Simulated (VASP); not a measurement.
Tm2I3:

```
Tm I
1.0
     5.69687    0.00000    0.00000
     0.00000    5.69687    0.00000
     0.00000    0.00000    5.69687
Tm I
2 3
Direct
  0.50000 0.50000 0.50000
  0.00000 0.00000 0.00000
  0.50000 0.00000 0.00000
  0.00000 0.50000 0.00000
  0.00000 0.00000 0.50000
```

The cell was generated, and may not be a known phase.

```yaml
Program: VASP 6.6.1
Task: relaxation of cell and atoms
Functional: PBE
Potentials_or_basis: VASP PAW PBE potentials, release 64 (Tm_3, I), 4f in core
Cutoff: 500 eV
k_mesh: 8 × 8 × 8
Occupations: gaussian, width 0.1 eV
Spin: no spin polarisation
```

At the start: pressure 3.8 GPa; volume 36.98 Å³/atom.

Task: Where does the relaxation end?

Result: Over 3 steps the energy falls by 49.3 meV/atom and the volume is 41.56 Å³/atom (+12.4 %); space group Pm-3m (No. 221, to 0.1 Å) before and after.

Step by step:
```tsv
step	energy change (eV)	largest force (eV/Å)	pressure (GPa)	volume (Å³)
1	0.0000	0.0000	3.84	184.89
2	-0.2454	0.0000	-0.20	209.61
3	-0.2464	0.0000	0.01	207.82
```

Final structure:
```cif
data_structure
_symmetry_space_group_name_H-M 'P 1'
_symmetry_Int_Tables_number 1
_cell_length_a 5.9233
_cell_length_b 5.9233
_cell_length_c 5.9233
_cell_angle_alpha 90.000
_cell_angle_beta 90.000
_cell_angle_gamma 90.000
_cell_volume 207.82
loop_
_atom_site_label
_atom_site_type_symbol
_atom_site_fract_x
_atom_site_fract_y
_atom_site_fract_z
_atom_site_occupancy
Tm1 Tm 0.50000 0.50000 0.50000 1
Tm2 Tm 0.00000 0.00000 0.00000 1
I1 I 0.50000 0.00000 0.00000 1
I2 I 0.00000 0.50000 0.00000 1
I3 I 0.00000 0.00000 0.50000 1
```

Caveat: the highest band isn't always empty, so the run may have too few bands; the run has no spin polarisation.

Run time: the PBE cell relaxation behind this (5 atoms in its input) took 7.7 min on one MPI rank of Intel Xeon 6975P-C (Granite Rapids). Launch command: `mpirun -np 1 vasp_std > vasp.out`. The host was shared with other jobs, which can slow a run.

Follow-up:

The output of the VASP run above holds a warning:

```
Your highest band is occupied at some k-points! Unless you are
performing a calculation for an insulator or semiconductor, without
unoccupied bands, you have included TOO FEW BANDS!! Please increase
the parameter NBANDS in file INCAR to ensure that the highest band
is unoccupied at all k-points. It is always recommended to include
a few unoccupied bands to accelerate the convergence of
molecular-dynamics runs (even for insulators or semiconductors),
since the presence of unoccupied bands improves wavefunction
prediction and helps to suppress 'band-crossings'.
```

With 23 bands the highest one wasn't always empty. A run without an empty band can't tell whether further states should be occupied, and if they should, its results are off.

The run was repeated with this line in the INCAR, and nothing else changed:

```
NBANDS = 33
```

The warning no longer appears.

|  | first run | second run |
| --- | --- | --- |
| relaxed volume per atom (Å³) | 41.56 | 41.56 |
| relaxed length of the first cell vector (Å) | 5.923 | 5.923 |

Here the values hardly move, which could only be known by checking.

Both runs used VASP 6.6.1, the later one in a build with local bug fixes. The second took 7.2 min on one core of an Intel Xeon Platinum 8375C, on a shared host.
